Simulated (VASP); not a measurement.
# TePb (Fm-3m) in VASP: notebook

Runs on TePb. Level: r2SCAN. Tasks: dielectric tensor.

All numbers are computed with VASP 6.6.1; they aren't measurements. Logs are shortened: lines on timing, memory, paths and dates and some standing lists are left out, and cuts for length are marked.

**1. The cell of the first run**

It takes space group Fm-3m (No. 225, cubic). The conventional cell has a = 6.274 Å, b = 6.274 Å, c = 6.274 Å, α = 90.00°, β = 90.00°, γ = 90.00°. Pb (site symmetry m-3m) has 6 Te at 3.14 Å within 4.1 Å. Within 4.1 Å of Te (site symmetry m-3m) lie 6 Pb at 3.14 Å.

**2. Dielectric tensor, r2SCAN (strain -4.0%)**

The input, INCAR:

```
SYSTEM = TePb
ALGO = Normal ; EDIFF = 1E-8
ENCUT = 520 ; ISIF = 2
ISMEAR = 0 ; LASPH = .TRUE.
LCALCEPS = .TRUE. ; LCHARG = .FALSE.
LMIXTAU = .TRUE. ; LREAL = .FALSE.
LWAVE = .FALSE. ; METAGGA = R2SCAN
NELM = 80 ; PREC = Accurate
SIGMA = 0.01
```

The input, KPOINTS:

```
k-points
0
G
  6 6 6
  0 0 0
```

The input, POSCAR:

```
TePb
1.0
    0.0000000000      3.1371233749      3.1371233749
    3.1371233749      0.0000000000      3.1371233749
    3.1371233749      3.1371233749      0.0000000000
Pb Te
1 1
Direct
    0.0000000000      0.0000000000      0.0000000000
    0.5000000000      0.5000000000      0.5000000000
```

Potentials or basis: VASP PAW PBE potentials, release 64 (Pb_d, Te).

Command:

```console
> cat potpaw_PBE.64/Pb_d/POTCAR potpaw_PBE.64/Te/POTCAR > POTCAR
> mpirun -np 1 vasp_std > vasp.out
```

OUTCAR:

```text
SYSTEM = TePb
   EDIFF = 1E-8
   ENCUT = 520
   ISIF = 2
   ISMEAR = 0
   LASPH = .TRUE.
   LREAL = .FALSE.
   METAGGA = R2SCAN
   NELM = 80
   PREC = Accurate

 ion  position               nearest neighbor table
   1  0.000  0.000  0.000-   2 3.14   2 3.14   2 3.14   2 3.14   2 3.14   2 3.14
   2  0.500  0.500  0.500-   1 3.14   1 3.14   1 3.14   1 3.14   1 3.14   1 3.14

  LATTYP: Found a face centered cubic cell.
 ALAT       =     6.2742467498

  Lattice vectors:

 A1 = (   0.0000000000,   3.1371233749,   3.1371233749)
 A2 = (   3.1371233749,   0.0000000000,   3.1371233749)
 A3 = (   3.1371233749,   3.1371233749,   0.0000000000)

Analysis of symmetry for initial positions (statically):
=====================================================================
 Subroutine PRICEL returns:
 Original cell was already a primitive cell.

 Routine SETGRP: Setting up the symmetry group for a
 face centered cubic supercell.

 Subroutine GETGRP returns: Found 48 space group operations
 (whereof 48 operations were pure point group operations)
 out of a pool of 48 trial point group operations.

The static configuration has the point symmetry O_h .

Analysis of symmetry for dynamics (positions and initial velocities):
=====================================================================
 Subroutine PRICEL returns:
 Original cell was already a primitive cell.

 Routine SETGRP: Setting up the symmetry group for a
 face centered cubic supercell.

 Subroutine GETGRP returns: Found 48 space group operations
 (whereof 48 operations were pure point group operations)
 out of a pool of 48 trial point group operations.

The dynamic configuration has the point symmetry O_h .

 Subroutine INISYM returns: Found 48 space group operations
 (whereof 48 operations are pure point group operations),
 and found     1 'primitive' translations

----------------------------------------------------------------------------------------

                                     Primitive cell

  volume of cell :      61.7483

  direct lattice vectors                    reciprocal lattice vectors
     0.000000000  3.137123375  3.137123375    -0.159381682  0.159381682  0.159381682
     3.137123375  0.000000000  3.137123375     0.159381682 -0.159381682  0.159381682
     3.137123375  3.137123375  0.000000000     0.159381682  0.159381682 -0.159381682

  length of vectors
     4.436562424  4.436562424  4.436562424     0.276057171  0.276057171  0.276057171

  position of ions in fractional coordinates (direct lattice)
     0.000000000  0.000000000  0.000000000
     0.500000000  0.500000000  0.500000000

  ion indices of the primitive-cell ions
   primitive index   ion index
                 1           1
                 2           2

----------------------------------------------------------------------------------------

 KPOINTS: k-points

Automatic generation of k-mesh.
 Grid dimensions read from file:
 generate k-points for:    6    6    6

 Generating k-lattice:

  Cartesian coordinates                     Fractional coordinates (reciprocal lattice)
    -0.026563614  0.026563614  0.026563614     0.166666667  0.000000000  0.000000000
     0.026563614 -0.026563614  0.026563614     0.000000000  0.166666667  0.000000000
     0.026563614  0.026563614 -0.026563614     0.000000000  0.000000000  0.166666667

  Length of vectors
     0.046009528  0.046009528  0.046009528

  Shift w.r.t. Gamma in fractional coordinates (k-lattice)
     0.000000000  0.000000000  0.000000000

 Subroutine IBZKPT returns following result:
 ===========================================

 Found     16 irreducible k-points:

 Following reciprocal coordinates:
            Coordinates               Weight
[... 25 lines left out ...]
   PREC   = accura    normal or accurate (medium, high low for compatibility)
   ISTART =      0    job   : 0-new  1-cont  2-samecut
   ICHARG =      2    charge: 1-file 2-atom 10-const
   ISPIN  =      1    spin polarized calculation?
   LNONCOLLINEAR =      F non collinear calculations
   LSORBIT =      F    spin-orbit coupling
   LASPH  =      T    aspherical Exc in radial PAW
   ENCUT  =  520.0 eV  38.22 Ry    6.18 a.u.   8.25  8.25  8.25*2*pi/ulx,y,z
   NELM   =     80;   NELMIN=  2; NELMDL= -5     # of ELM steps
   EDIFF  = 0.1E-07   stopping-criterion for ELM
   LREAL  =      F    real-space projection
   EDIFFG = 0.1E-06   stopping-criterion for IOM
   NSW    =      0    number of steps for IOM
   IBRION =     -1    ionic relax: 0-MD 1-quasi-New 2-CG
   NFREE  =      0    steps in history (QN), initial steepest desc. (CG)
   ISIF   =      2    stress and relaxation
   ISYM   =      2    0-nonsym 1-usesym 2-fastsym
   POTIM  = 0.5000    time-step for ionic-motion
   TEBEG  =    0.0;   TEEND  =   0.0 temperature during run
   PSTRESS=    0.0 pullay stress
   NELECT =      20.0000    total number of electrons
   NUPDOWN=      -1.0000    fix difference up-down
   EMIN   =  10.00;   EMAX   =-10.00  energy-range for DOS
   EFERMI =   0.00;   METHOD = LEGACY
   ISMEAR =     0;   SIGMA  =   0.01  broadening in eV -4-tet -1-fermi 0-gaus
   EFERMI_NEDOS =   21; number of points for ismear=-14 and -15
   IALGO  =     38    algorithm
   IMIX   =      4    mixing-type and parameters
     AMIX     =   0.40;   BMIX     =  1.00
     AMIX_MAG =   1.60;   BMIX_MAG =  1.00
  volume/ion in A,a.u.               =      30.87       208.35
  Fermi-wavevector in a.u.,A,eV,Ry     =   1.124285  2.124591 17.198004  1.264018
  Thomas-Fermi vector in A             =   2.260956
   LORBIT       =      0    0 simple, 1 ext, 2 COOP (PROOUT), +10 PAW based schemes
   METAGGA = R2SCAN    functional components
   LHFCALC =     F    Hartree Fock is set to
   AEXX    =    0.0000 exact exchange contribution
   IVDW    =     0    specifies the selected vdW correction
   LEPSILON=     F    determine dielectric tensor
   LRPA    =     F    only Hartree local field effects (RPA)
   LRPA       =     F
 non-spin polarized calculation
 Gauss-broadening in eV      SIGMA  =   0.01
  energy-cutoff  :      520.00
  volume of cell :       61.75
 maximum number of plane-waves:      1687
 NGX is ok and might be reduce to    36

 number of electron      19.9999999 magnetization

 Free energy of the ion-electron system (eV)
  ---------------------------------------------------
  ext. energy  EPLUGINS =         0.00000000
  ---------------------------------------------------
  free energy    TOTEN  =       -82.55188057 eV

  energy without entropy =      -82.55188057  energy(sigma->0) =      -82.55188057

 E-fermi :   6.8508     XC(G=0): -10.2519

 val. band max:        6.7931362010   @ k =   0.0000   0.0000   0.5000
 cond. band min:   10000.0000000000   @ k =   0.0000   0.0000   0.0000
 fundamental gap:   9993.2068637990
 Fermi energy:         6.8507543908

 k-point     1 :       0.0000    0.0000    0.0000
  band No.  band energies     occupation
      1     -10.8241      2.00000
      2     -10.8239      2.00000
      3     -10.8026      2.00000
      4     -10.8025      2.00000
      5     -10.8025      2.00000
      6      -6.6077      2.00000
      7       1.3673      2.00000
      8       4.8552      2.00000
      9       4.8553      2.00000
     10       4.8553      2.00000
     11   10000.0000      0.00000
     12   10000.0000      0.00000
     13   10000.0000      0.00000
     14   10000.0000      0.00000
[... 377 lines left out ...]
      1     -10.8642      2.00000
      2     -10.8252      2.00000
      3     -10.8053      2.00000
      4     -10.7859      2.00000
      5     -10.7819      2.00000
      6      -5.6139      2.00000
      7      -0.9782      2.00000
      8       4.1860      2.00000
      9       4.3381      2.00000
     10       5.2119      2.00000
     11   10000.0000      0.00000
     12   10000.0000      0.00000
     13   10000.0000      0.00000
     14   10000.0000      0.00000

 [... further k-points ...]

------------------------ aborting loop because EDIFF is reached ----------------------------------------

            Ionic dipole moment: p[ion]=(   -18.82274   -18.82274   -18.82274 ) |e| Angst

 Total electronic dipole moment: p[elc]=(     0.00200     0.00199     0.09170 ) |e| Angst

 MACROSCOPIC STATIC DIELECTRIC TENSOR (including local field effects)
 ------------------------------------------------------
          27.873322    -0.000000     0.000000
          -0.000000    27.873322     0.000000
          -0.000000    -0.000000    27.873322
 ------------------------------------------------------

 PIEZOELECTRIC TENSOR (including local field effects) (e Angst)
          XX          YY          ZZ          XY          YZ          ZX
  --------------------------------------------------------------------------------
  x     0.00000     0.00000     0.00000     0.00000     0.00000     0.00000
  y     0.00000     0.00000     0.00000     0.00000     0.00000     0.00000
  z     0.00000     0.00000     0.00000     0.00000     0.00000     0.00000

 PIEZOELECTRIC TENSOR (including local field effects) (C/m^2)
          XX          YY          ZZ          XY          YZ          ZX
  --------------------------------------------------------------------------------
  x     0.00000     0.00000     0.00000     0.00000     0.00000     0.00000
  y     0.00000     0.00000     0.00000     0.00000     0.00000     0.00000
  z     0.00000     0.00000     0.00000     0.00000     0.00000     0.00000

 BORN EFFECTIVE CHARGES (including local field effects) (in |e|, cummulative output)
 ---------------------------------------------------------------------------------
 ion    1
    1     5.80602     0.00000    -0.00000
    2     0.00000     5.80602     0.00000
    3     0.00000     0.00000     5.80602
 ion    2
    1    -5.80602     0.00000     0.00000
    2    -0.00000    -5.80602     0.00000
    3     0.00000     0.00000    -5.80602

  FORCE on cell =-STRESS in cart. coord.  units (eV):
  Direction    XX          YY          ZZ          XY          YZ          ZX
  --------------------------------------------------------------------------------------
  -------------------------------------------------------------------------------------
  Total        2.6323881      2.6323881      2.6323881      0.0000000     -0.0000000      0.0000000
  in kB       68.3023607     68.3023607     68.3023607      0.0000000     -0.0000000      0.0000000
  external PRESSURE =      68.3023607 kB  Pullay stress =       0.0000000 kB

 VOLUME and BASIS-vectors are now :
 -----------------------------------------------------------------------------
  energy-cutoff  :      520.00
  volume of cell :       61.75
      direct lattice vectors                 reciprocal lattice vectors
     0.000000000  3.137123375  3.137123375    -0.159381682  0.159381682  0.159381682
     3.137123375  0.000000000  3.137123375     0.159381682 -0.159381682  0.159381682
     3.137123375  3.137123375  0.000000000     0.159381682  0.159381682 -0.159381682

 POSITION                                       TOTAL-FORCE (eV/Angst)
 -----------------------------------------------------------------------------------
      0.00000      0.00000      0.00000         0.000000      0.000000     -0.000000
      3.13712      3.13712      3.13712        -0.000000      0.000000      0.000000
 -----------------------------------------------------------------------------------
    total drift:                               -0.000000      0.000000      0.000000

  FREE ENERGIE OF THE ION-ELECTRON SYSTEM (eV)
  ---------------------------------------------------
  free  energy   TOTEN  =       -82.5518805740 eV

  energy  without entropy=      -82.5518805740  energy(sigma->0) =      -82.55188057
```

It took 48 min on 1 thread of Intel Xeon 6975P-C (Granite Rapids), shared host; peak memory 0.47 GiB.

What came out:

```
Band gap on the k mesh                  : 0.79 eV
Electronic dielectric tensor (diagonal) : 27.87
Born charges (mean of the diagonal)     : Pb +5.81; Te -5.81 e
```

Levels at points of the mesh, in eV from the valence-band top:
| k point | band 6 | band 7 | band 8 | band 9 | band 10 | band 11 | band 12 | band 13 | band 14 |
| --- | --- | --- | --- | --- | --- | --- | --- | --- | --- |
| (0.00, 0.00, 0.00) | -13.40 | -5.42 | -1.94 | -1.94 | -1.94 | 4.38 | 4.38 | 4.38 | 5.89 |
| (0.50, 0.00, 0.00) | -11.63 | -9.51 | -1.38 | -1.38 | 0.00 | 0.79 | 1.09 | 1.09 | 9.02 |
| (0.50, 0.50, 0.00) | -11.25 | -7.72 | -5.52 | -3.60 | -3.60 | 3.12 | 6.11 | 6.11 | 7.68 |

Electronic dielectric tensor:
```
27.87  0.00  0.00
 0.00 27.87  0.00
 0.00  0.00 27.87
```

Born effective charge tensors (e):
atom 1, Pb
```
5.81 0.00 0.00
0.00 5.81 0.00
0.00 0.00 5.81
```
atom 2, Te
```
-5.81  0.00  0.00
 0.00 -5.81  0.00
 0.00  0.00 -5.81
```

Dipole moments of the cell (e·Å, modulo the quantum; the electronic one includes what the last applied field induces): ionic -18.823, -18.823, -18.823; electronic 0.002, 0.002, 0.092

Caveat: the cell differs from its parent crystal (strain -4.0%); the structure was generated, so it needn't be the stable form of TePb; the PAW data sets were made with another functional, which shifts forces and pressure a little; spin-orbit coupling is left out, which moves the levels of the heavy elements.

**3. Dielectric tensor, r2SCAN (strain -2.0%)**

The input, INCAR:

```
SYSTEM = TePb
PREC = Accurate ; ENCUT = 520
EDIFF = 1E-8 ; ISMEAR = 0
SIGMA = 0.01 ; LREAL = .False.
LASPH = .True. ; NELM = 80
ALGO = Normal ; ISIF = 2
LWAVE = .False. ; LCHARG = .False.
METAGGA = R2SCAN ; LMIXTAU = .True.
LCALCEPS = .True.
```

The input, KPOINTS:

```
regular mesh
0
Gamma
  6 6 6
  0 0 0
```

The input, POSCAR:

```
TePb
1.0
    0.0000000000      3.2024801118      3.2024801118
    3.2024801118      0.0000000000      3.2024801118
    3.2024801118      3.2024801118      0.0000000000
Pb Te
1 1
Direct
    0.0000000000      0.0000000000      0.0000000000
    0.5000000000      0.5000000000      0.5000000000
```

Potentials or basis: VASP PAW PBE potentials, release 64 (Pb_d, Te).

Command:

```console
> cat potpaw_PBE.64/Pb_d/POTCAR potpaw_PBE.64/Te/POTCAR > POTCAR
> mpirun -np 1 vasp_std > vasp.out
```

OUTCAR:

```text
SYSTEM = TePb
   PREC = Accurate
   ENCUT = 520
   EDIFF = 1E-8
   ISMEAR = 0
   LREAL = .False.
   LASPH = .True.
   NELM = 80
   ISIF = 2
   METAGGA = R2SCAN

 ion  position               nearest neighbor table
   1  0.000  0.000  0.000-   2 3.20   2 3.20   2 3.20   2 3.20   2 3.20   2 3.20
   2  0.500  0.500  0.500-   1 3.20   1 3.20   1 3.20   1 3.20   1 3.20   1 3.20

  LATTYP: Found a face centered cubic cell.
 ALAT       =     6.4049602236

  Lattice vectors:

 A1 = (   0.0000000000,   3.2024801118,   3.2024801118)
[... 626 lines left out ...]
    2     0.00000    -5.71836     0.00000
    3    -0.00000    -0.00000    -5.71836

  FORCE on cell =-STRESS in cart. coord.  units (eV):
  Direction    XX          YY          ZZ          XY          YZ          ZX
  --------------------------------------------------------------------------------------
  -------------------------------------------------------------------------------------
  Total        1.2013278      1.2013278      1.2013278     -0.0000000      0.0000000      0.0000000
  in kB       29.3010244     29.3010244     29.3010244     -0.0000000      0.0000000      0.0000000
  external PRESSURE =      29.3010244 kB  Pullay stress =       0.0000000 kB

 VOLUME and BASIS-vectors are now :
 -----------------------------------------------------------------------------
  energy-cutoff  :      520.00
  volume of cell :       65.69
      direct lattice vectors                 reciprocal lattice vectors
     0.000000000  3.202480112  3.202480112    -0.156128995  0.156128995  0.156128995
     3.202480112  0.000000000  3.202480112     0.156128995 -0.156128995  0.156128995
     3.202480112  3.202480112  0.000000000     0.156128995  0.156128995 -0.156128995

 POSITION                                       TOTAL-FORCE (eV/Angst)
 -----------------------------------------------------------------------------------
      0.00000      0.00000      0.00000         0.000000     -0.000000     -0.000000
      3.20248      3.20248      3.20248         0.000000      0.000000      0.000000
 -----------------------------------------------------------------------------------
    total drift:                               -0.000000      0.000000      0.000000

  FREE ENERGIE OF THE ION-ELECTRON SYSTEM (eV)
  ---------------------------------------------------
  free  energy   TOTEN  =       -82.6704420830 eV

  energy  without entropy=      -82.6704420830  energy(sigma->0) =      -82.67044208
```

Wall time 36 min (1 thread of Intel Xeon 6975P-C (Granite Rapids), shared host); peak memory 0.44 GiB.

Results:

```
Band gap on the k mesh                  : 0.96 eV
Electronic dielectric tensor (diagonal) : 24.20
Born charges (mean of the diagonal)     : Pb +5.72; Te -5.72 e
```

Levels at points of the mesh, in eV from the valence-band top:
```
           k point  band 7  band 8  band 9  band 10  band 11  band 12  band 13  band 14
(0.00, 0.00, 0.00)   -5.57   -1.63   -1.63    -1.63     4.36     4.36     4.36     6.10
(0.50, 0.00, 0.00)   -9.07   -1.13   -1.13     0.00     0.96     1.32     1.32     8.97
(0.50, 0.50, 0.00)   -7.56   -4.93   -3.16    -3.16     3.45     5.91     5.91     7.32
```

Electronic dielectric tensor:
```
24.20  0.00  0.00
 0.00 24.20  0.00
 0.00  0.00 24.20
```

Born effective charge tensors (e):
atom 1, Pb
```
5.72 0.00 0.00
0.00 5.72 0.00
0.00 0.00 5.72
```
atom 2, Te
```
-5.72  0.00  0.00
 0.00 -5.72  0.00
 0.00  0.00 -5.72
```

Dipole moments of the cell (e·Å, modulo the quantum; the electronic one includes what the last applied field induces): ionic -19.215, -19.215, -19.215; electronic 0.001, 0.001, 0.084

Caveat: the cell differs from its parent crystal (strain -2.0%); the structure was generated, so it needn't be the stable form of TePb; the PAW data sets were made with another functional, which shifts forces and pressure a little; spin-orbit coupling is left out, which moves the levels of the heavy elements.

(Part 1 of 2 ends here.)

Where the log of VASP gives a gap of about 10000 eV, its empty bands hold a placeholder energy. The results here don't use that gap.

Refining the calculation:

There is a warning in the output of some of the VASP runs behind these results:

```
One or more components of EFIELD_PEAD are too large for comfort. In
all probability, you are too near to the onset of Zener tunneling.
Possible SOLUTIONS:
) Choose a smaller electric field.
) Use a less dense grid of k-points.
```

The finite field is too strong for this gap and k mesh. Near the onset of Zener tunnelling the polarised state is no longer stable, and the response needn't be linear. A weaker field also needs a tight EDIFF, as the signal shrinks with it.

Each run in the table below was done again with the change shown and all else as before. The warning no longer appears. No other runs are compared here.

| run | change | quantity | first run | second run |
| --- | --- | --- | --- | --- |
| TePb, r2SCAN, 6×6×6 mesh, input cell of 32.84 Å³ per atom | EFIELD_PEAD default → 0.002 0.002 0.002 | largest Born charge in size, mean of the diagonal (e) | 5.72 | 5.76 |
| TePb, r2SCAN, 6×6×6 mesh, input cell of 30.87 Å³ per atom | EFIELD_PEAD default → 0.002 0.002 0.002 | largest Born charge in size, mean of the diagonal (e) | 5.81 | 5.84 |

The weaker fields' signals are nearer the noise of the electronic convergence, so the differences are a guide to the uncertainty rather than corrections.

All runs used VASP 6.6.1, the later ones in a build with local bug fixes that don't change this comparison. The second runs took 25 min to 26 min each on one core of an Intel Xeon, on a shared host.
